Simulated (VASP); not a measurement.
# ZrS (Fm-3m) in VASP: a series of runs

ZrS is run at these levels: LDA; tasks: elastic constants, vibrations by perturbation theory.

Everything below comes from runs of VASP 6.6.1. Logs are shortened: lines on timing, memory, paths and dates and some standing lists are left out, and cuts for length are marked.

## 1. The cell of the first run

Symmetry: Fm-3m, No. 225, cubic system. Conventional cell: a = 5.136 Å, b = 5.136 Å, c = 5.136 Å, α = 90.00°, β = 90.00°, γ = 90.00°. Within 3.4 Å of Zr (site symmetry m-3m) lie 6 S at 2.57 Å. S (site symmetry m-3m) has 6 Zr at 2.57 Å within 3.4 Å.

## 2. Elastic constants, LDA

INCAR

```
SYSTEM = ZrS
ALGO = Normal
EDIFF = 1E-8
ENCUT = 600
IBRION = 6
ISIF = 3
ISMEAR = -1
LASPH = .True.
LCHARG = .False.
LREAL = .False.
LWAVE = .False.
NBANDS = 16
NELM = 100
NFREE = 2
NSW = 1
POTIM = 0.015
PREC = Accurate
SIGMA = 0.15
```

KPOINTS

```
k-points
0
Gamma
  3 3 3
  0 0 0
```

POSCAR

```
ZrS
1.0
    0.0000000000      2.5682303311      2.5682303311
    2.5682303311      0.0000000000      2.5682303311
    2.5682303311      2.5682303311      0.0000000000
Zr S
1 1
Direct
    0.0000000000      0.0000000000      0.0000000000
    0.5000000000      0.5000000000      0.5000000000
```

Potentials or basis: VASP PAW LDA potentials, release 64 (Zr_sv, S).

Launch:

```
> cat potpaw_LDA.64/Zr_sv/POTCAR potpaw_LDA.64/S/POTCAR > POTCAR
> mpirun -np 1 vasp_std > vasp.out
```

OUTCAR:

```text
SYSTEM = ZrS
   EDIFF = 1E-8
   ENCUT = 600
   IBRION = 6
   ISIF = 3
   ISMEAR = -1
   LASPH = .True.
   LREAL = .False.
   NELM = 100
   NFREE = 2
   NSW = 1
   POTIM = 0.015
   PREC = Accurate

 ion  position               nearest neighbor table
   1  0.000  0.000  0.000-   2 2.57   2 2.57   2 2.57   2 2.57   2 2.57   2 2.57
   2  0.500  0.500  0.500-   1 2.57   1 2.57   1 2.57   1 2.57   1 2.57   1 2.57

  LATTYP: Found a face centered cubic cell.
 ALAT       =     5.1364606622

  Lattice vectors:

 A1 = (   0.0000000000,   2.5682303311,   2.5682303311)
 A2 = (   2.5682303311,   0.0000000000,   2.5682303311)
 A3 = (   2.5682303311,   2.5682303311,   0.0000000000)

Analysis of symmetry for initial positions (statically):
=====================================================================
 Subroutine PRICEL returns:
 Original cell was already a primitive cell.

 Routine SETGRP: Setting up the symmetry group for a
 face centered cubic supercell.

 Subroutine GETGRP returns: Found 48 space group operations
 (whereof 48 operations were pure point group operations)
 out of a pool of 48 trial point group operations.

The static configuration has the point symmetry O_h .

Analysis of symmetry for dynamics (positions and initial velocities):
=====================================================================
 Subroutine PRICEL returns:
 Original cell was already a primitive cell.

 Routine SETGRP: Setting up the symmetry group for a
 face centered cubic supercell.

 Subroutine GETGRP returns: Found 48 space group operations
 (whereof 48 operations were pure point group operations)
 out of a pool of 48 trial point group operations.

The dynamic configuration has the point symmetry O_h .

 Subroutine INISYM returns: Found 48 space group operations
 (whereof 48 operations are pure point group operations),
 and found     1 'primitive' translations

----------------------------------------------------------------------------------------

                                     Primitive cell

  volume of cell :      33.8791

  direct lattice vectors                    reciprocal lattice vectors
     0.000000000  2.568230331  2.568230331    -0.194686588  0.194686588  0.194686588
     2.568230331  0.000000000  2.568230331     0.194686588 -0.194686588  0.194686588
     2.568230331  2.568230331  0.000000000     0.194686588  0.194686588 -0.194686588

  length of vectors
     3.632026166  3.632026166  3.632026166     0.337207062  0.337207062  0.337207062

  position of ions in fractional coordinates (direct lattice)
     0.000000000  0.000000000  0.000000000
     0.500000000  0.500000000  0.500000000

  ion indices of the primitive-cell ions
   primitive index   ion index
                 1           1
                 2           2

----------------------------------------------------------------------------------------

 KPOINTS: k-points

Automatic generation of k-mesh.
 Grid dimensions read from file:
 generate k-points for:    3    3    3

 Generating k-lattice:

  Cartesian coordinates                     Fractional coordinates (reciprocal lattice)
    -0.064895529  0.064895529  0.064895529     0.333333333  0.000000000  0.000000000
[... 58 lines left out ...]
     AMIX_MAG =   1.60;   BMIX_MAG =  1.00
  volume/ion in A,a.u.               =      16.94       114.31
  Fermi-wavevector in a.u.,A,eV,Ry     =   1.325933  2.505651 23.920393  1.758099
  Thomas-Fermi vector in A             =   2.455358
   LORBIT       =      0    0 simple, 1 ext, 2 COOP (PROOUT), +10 PAW based schemes
   GGA     = CA    functional components
   LHFCALC =     F    Hartree Fock is set to
   AEXX    =    0.0000 exact exchange contribution
   IVDW    =     0    specifies the selected vdW correction
   LEPSILON=     F    determine dielectric tensor
   LRPA    =     F    only Hartree local field effects (RPA)
 finite differences with symmetry
 non-spin polarized calculation
  energy-cutoff  :      600.00
  volume of cell :       33.88
 maximum number of plane-waves:      1141
 NGX is ok and might be reduce to    30
   NGX = 15   NGY = 15   NGZ = 15

--------------------------------------- Ionic step        1  -------------------------------------------

 number of electron      18.0000001 magnetization

 Free energy of the ion-electron system (eV)
  ---------------------------------------------------
  ext. energy  EPLUGINS =         0.00000000
  ---------------------------------------------------
  free energy    TOTEN  =       -17.01686553 eV

  energy without entropy =      -16.87623319  energy(sigma->0) =      -16.94654936

------------------------ aborting loop because EDIFF is reached ----------------------------------------

  FORCE on cell =-STRESS in cart. coord.  units (eV):
  Direction    XX          YY          ZZ          XY          YZ          ZX
  --------------------------------------------------------------------------------------
  -------------------------------------------------------------------------------------
  Total        0.5290129      0.5290129      0.5290129      0.0000000      0.0000000      0.0000000
  in kB       25.0175606     25.0175606     25.0175606      0.0000000      0.0000000      0.0000000
  external PRESSURE =      25.0175606 kB  Pullay stress =       0.0000000 kB
[... 89 lines left out ...]
  FREE ENERGIE OF THE ION-ELECTRON SYSTEM (eV)
  ---------------------------------------------------
  free  energy   TOTEN  =       -16.9982804348 eV

  energy  without entropy=      -16.8592159882  energy(sigma->0) =      -16.92874821

[... ionic steps 4 to 14 ...]

--------------------------------------- Ionic step       15  -------------------------------------------

 number of electron      18.0000001 magnetization

------------------------ aborting loop because EDIFF is reached ----------------------------------------
[... 67 lines left out ...]
--------------------------------------- Ionic step       17  -------------------------------------------

 number of electron      18.0000000 magnetization

 Free energy of the ion-electron system (eV)
  ---------------------------------------------------
  ext. energy  EPLUGINS =         0.00000000
  ---------------------------------------------------
  free energy    TOTEN  =       -17.01543060 eV

  energy without entropy =      -16.87478788  energy(sigma->0) =      -16.94510924

 E-fermi :  11.3246     XC(G=0): -11.8469

 val. band max:       10.8360280895   @ k =   0.0000  -0.3333   0.3333
 cond. band min:      11.4366570611   @ k =   0.3333   0.0000   0.0000
 fundamental gap:      0.6006289716
 Fermi energy:        11.3246120142

 k-point     1 :       0.0000    0.0000    0.0000
  band No.  band energies     occupation
      1     -38.2079      2.00000
      2     -16.3267      2.00000
      3     -16.3265      2.00000
      4     -16.3265      2.00000
      5      -4.6467      2.00000
      6       7.8976      2.00000
[... 132 lines left out ...]
  FREE ENERGIE OF THE ION-ELECTRON SYSTEM (eV)
  ---------------------------------------------------
  free  energy   TOTEN  =       -17.0154305968 eV

  energy  without entropy=      -16.8747878764  energy(sigma->0) =      -16.94510924

 INTERNAL STRAIN TENSORS FROM STRAINED CELLS
 ============================================

 INTERNAL STRAIN TENSOR FOR ION    1 for displacements in x,y,z  (eV/Angst):
          X           Y           Z          XY          YZ          ZX
  --------------------------------------------------------------------------------
  x    -0.00000     0.00000     0.00000     0.00000    -0.00000    -0.00000
  y     0.00000     0.00000    -0.00000    -0.00000     0.00000    -0.00000
  z    -0.00000     0.00000     0.00000    -0.00000    -0.00000    -0.00000

 INTERNAL STRAIN TENSORS FROM DISPLACED ATOMS
 ============================================

 INTERNAL STRAIN TENSOR FOR ION    1 for displacements in x,y,z  (eV/Angst):
          X           Y           Z          XY          YZ          ZX
  --------------------------------------------------------------------------------
  x     0.00000     0.00000     0.00000     0.00000     0.00000     0.00000
  y     0.00000     0.00000     0.00000     0.00000     0.00000     0.00000
  z     0.00000     0.00000     0.00000     0.00000     0.00000     0.00000

 INTERNAL STRAIN TENSOR FOR ION    2 for displacements in x,y,z  (eV/Angst):
          X           Y           Z          XY          YZ          ZX
  --------------------------------------------------------------------------------
  x     0.00000     0.00000     0.00000     0.00000     0.00000     0.00000
  y     0.00000     0.00000     0.00000     0.00000     0.00000     0.00000
  z     0.00000     0.00000     0.00000     0.00000     0.00000     0.00000

 Eigenvectors and eigenvalues of the dynamical matrix
 ----------------------------------------------------

   1 f  =   11.460317 THz    72.007296 2PiTHz  382.275033 cm-1    47.396042 meV
             X         Y         Z           dx          dy          dz
      0.000000  0.000000  0.000000     0.510012    0.000000    0.000000
      2.568230  2.568230  2.568230    -0.860167    0.000000    0.000000
[... 21 lines left out ...]
   6 f/i=    0.000343 THz     0.002154 2PiTHz    0.011435 cm-1     0.001418 meV
             X         Y         Z           dx          dy          dz
      0.000000  0.000000  0.000000    -0.063018    0.059172   -0.855813
      2.568230  2.568230  2.568230    -0.037365    0.035085   -0.507430

--------------------------------------------------------------------------------------------------------

 ELASTIC MODULI CONTR FROM IONIC RELAXATION (kBar)
 Direction    XX          YY          ZZ          XY          YZ          ZX
 --------------------------------------------------------------------------------
 XX           0.0000      0.0000      0.0000      0.0000      0.0000      0.0000
 YY           0.0000      0.0000      0.0000      0.0000      0.0000      0.0000
 ZZ           0.0000      0.0000      0.0000      0.0000      0.0000      0.0000
 XY           0.0000      0.0000      0.0000      0.0000      0.0000      0.0000
 YZ           0.0000      0.0000      0.0000      0.0000      0.0000      0.0000
 ZX           0.0000      0.0000      0.0000      0.0000      0.0000      0.0000
 --------------------------------------------------------------------------------

 TOTAL ELASTIC MODULI (kBar)
 Direction    XX          YY          ZZ          XY          YZ          ZX
 --------------------------------------------------------------------------------
 XX        4206.3815    315.6289    315.6289      0.0000     -0.0000      0.0000
 YY         315.6289   4206.3815    315.6289      0.0000      0.0000      0.0000
 ZZ         315.6289    315.6289   4206.3815      0.0000      0.0000      0.0000
 XY           0.0000      0.0000      0.0000    352.2049      0.0000      0.0000
 YZ          -0.0000      0.0000      0.0000      0.0000    352.2049      0.0000
 ZX           0.0000      0.0000      0.0000      0.0000      0.0000    352.2049
 --------------------------------------------------------------------------------
```

It took 45 s on 1 thread of Intel Xeon Platinum 8559C (Emerald Rapids), shared host; peak memory 0.16 GiB.

What came out:

| Quantity | Value |
| --- | --- |
| Elastic constants C11, C12, C44 | 423, 34, 35 GPa |
| Voigt bulk modulus | 164 GPa |
| Highest phonon frequency at Γ, LO-TO splitting left out | 382 cm⁻¹ |

Phonon frequencies in cm⁻¹ (negative: imaginary):
| q point | frequencies |
| --- | --- |
| (0.000, 0.000, 0.000) | 0 0 0 382 382 382 |

Elastic tensor in Voigt notation (GPa, in the Cartesian axes of the cell as first typed):
```
423  34  34   0   0   0
 34 423  34   0   0   0
 34  34 423   0   0   0
  0   0   0  35   0   0
  0   0   0   0  35   0
  0   0   0   0   0  35
```

Clamped-ion elastic tensor (GPa):
```
423  34  34   0   0   0
 34 423  34   0   0   0
 34  34 423   0   0   0
  0   0   0  35   0   0
  0   0   0   0  35   0
  0   0   0   0   0  35
```

On the elastic constants: the cell is under a pressure of 2.5 GPa, the mean of the first three numbers on OUTCAR's first "in kB" line. With IBRION = 6, VASP's tables follow a convention in which the nine constants of the upper-left block (C11, C12, …, C33) lack the cell's pressure, while stability, moduli and sound speeds follow from the slopes of stress against strain, which include it. So 2.5 GPa was added to those nine, and the others, such as C44, are unchanged. That makes C11 423 GPa in place of 421, and the Voigt bulk modulus 164 GPa in place of 161. The table in the OUTCAR excerpt is as VASP printed it.

Caveat: the k points lie up to 0.71 Å⁻¹ apart; the cell is under stress, which shifts elastic constants.

## 3. Vibrations by perturbation theory, LDA

This run uses another cell than the first one, of 14.98 Å³/atom, 0.884 times its volume.

INCAR

```
SYSTEM = ZrS
ALGO = Normal
EDIFF = 1E-8
ENCUT = 520
GGA = CA
IBRION = 8
ISIF = 2
ISMEAR = -1
LASPH = .True.
LCHARG = .True.
LREAL = .False.
LWAVE = .False.
NELM = 100
NSW = 1
PREC = Accurate
SIGMA = 0.15
```

KPOINTS

```
k-points
0
Gamma
  14 14 14
  0 0 0
```

POSCAR

```
ZrS
1.0
    0.0000000000      2.4650022443      2.4650022443
    2.4650022443      0.0000000000      2.4650022443
    2.4650022443      2.4650022443      0.0000000000
Zr S
1 1
Direct
    0.0000000000      0.0000000000      0.0000000000
    0.5000000000      0.5000000000      0.5000000000
```

Potentials or basis: VASP PAW LDA potentials, release 64 (Zr_sv, S).

Launch:

```
> cat potpaw_LDA.64/Zr_sv/POTCAR potpaw_LDA.64/S/POTCAR > POTCAR
> mpirun -np 1 vasp_std > vasp.out
```

OUTCAR:

```text
SYSTEM = ZrS
   EDIFF = 1E-8
   ENCUT = 520
   GGA = CA
   IBRION = 8
   ISIF = 2
   ISMEAR = -1
   LASPH = .True.
   LREAL = .False.
   NELM = 100
   NSW = 1
   PREC = Accurate

 ion  position               nearest neighbor table
   1  0.000  0.000  0.000-   2 2.47   2 2.47   2 2.47   2 2.47   2 2.47   2 2.47
   2  0.500  0.500  0.500-   1 2.47   1 2.47   1 2.47   1 2.47   1 2.47   1 2.47

  LATTYP: Found a face centered cubic cell.
[... 643 lines left out ...]
               1X          1Y          1Z          2X          2Y          2Z
  1X   -11.625986    0.000000    0.000000   11.625986    0.000000    0.000000
  1Y     0.000000  -11.625986    0.000000    0.000000   11.625986    0.000000
  1Z     0.000000    0.000000  -11.625986    0.000000    0.000000   11.625986
  2X    11.546334    0.000000    0.000000  -11.546334    0.000000    0.000000
  2Y     0.000000   11.546334    0.000000    0.000000  -11.546334    0.000000
  2Z     0.000000    0.000000   11.546334    0.000000    0.000000  -11.546334

 Eigenvectors and eigenvalues of the dynamical matrix
 ----------------------------------------------------

   1 f  =   10.915648 THz    68.585038 2PiTHz  364.106817 cm-1    45.143472 meV
             X         Y         Z           dx          dy          dz
      0.000000  0.000000  0.000000    -0.000000   -0.511285    0.000000
      2.465002  2.465002  2.465002     0.000000    0.859411    0.000000
[... 21 lines left out ...]
   6 f/i=    0.016487 THz     0.103591 2PiTHz    0.549948 cm-1     0.068185 meV
             X         Y         Z           dx          dy          dz
      0.000000  0.000000  0.000000     0.036708    0.126574   -0.849246
      2.465002  2.465002  2.465002     0.021839    0.075302   -0.505238

--------------------------------------------------------------------------------------------------------

 ELASTIC MODULI CONTR FROM IONIC RELAXATION (kBar)
 Direction    XX          YY          ZZ          XY          YZ          ZX
 --------------------------------------------------------------------------------
 XX           0.0000      0.0000      0.0000      0.0000      0.0000      0.0000
 YY           0.0000      0.0000      0.0000      0.0000      0.0000      0.0000
 ZZ           0.0000      0.0000      0.0000      0.0000      0.0000      0.0000
 XY           0.0000      0.0000      0.0000      0.0000      0.0000      0.0000
 YZ           0.0000      0.0000      0.0000      0.0000      0.0000      0.0000
 ZX           0.0000      0.0000      0.0000      0.0000      0.0000      0.0000
 --------------------------------------------------------------------------------
```

Run time: 7.8 min. Hardware: 1 thread of Intel Xeon Platinum 8259CL at 2.50GHz (Skylake/Cascade Lake), shared host; peak memory 0.37 GiB.

What came out:

```
Highest phonon frequency at Γ, LO-TO splitting left out : 364 cm⁻¹
```

Phonon frequencies in cm⁻¹ (negative: imaginary):
```csv
q point,frequencies
"(0.000, 0.000, 0.000)",-1 -1 -1 364 364 364
```

Caveat: the cell wasn't relaxed at this level first, which shifts response properties.

(Continued in part 2 of 2.)

Refining the calculation:

The output of one of the VASP runs behind these results (ZrS, LDA, 14×14×14 mesh) holds a warning:

```
Your highest band is occupied at some k-points! Unless you are
performing a calculation for an insulator or semiconductor, without
unoccupied bands, you have included TOO FEW BANDS!! Please increase
the parameter NBANDS in file INCAR to ensure that the highest band
is unoccupied at all k-points. It is always recommended to include
a few unoccupied bands to accelerate the convergence of
molecular-dynamics runs (even for insulators or semiconductors),
since the presence of unoccupied bands improves wavefunction
prediction and helps to suppress 'band-crossings'.
```

With 13 bands the highest one wasn't always empty. A run without an empty band can't tell whether further states should be occupied, and if they should, its results are off.

The run was repeated with this line in the INCAR, all else as before:

```
NBANDS = 19
```

The warning no longer appears.

|  | first run | second run |
| --- | --- | --- |
| lowest mode of the calculated cell (cm⁻¹) | -1 | 0 |
| highest mode of the calculated cell (cm⁻¹) | 364 | 364 |

A negative frequency stands for an imaginary one. Here the changes are small in absolute terms, which could only be known by checking.

Both runs used VASP 6.6.1, the later one in a build with local bug fixes. The second took 6.0 min on one core of an Intel Xeon Platinum 8259CL, on a shared host.
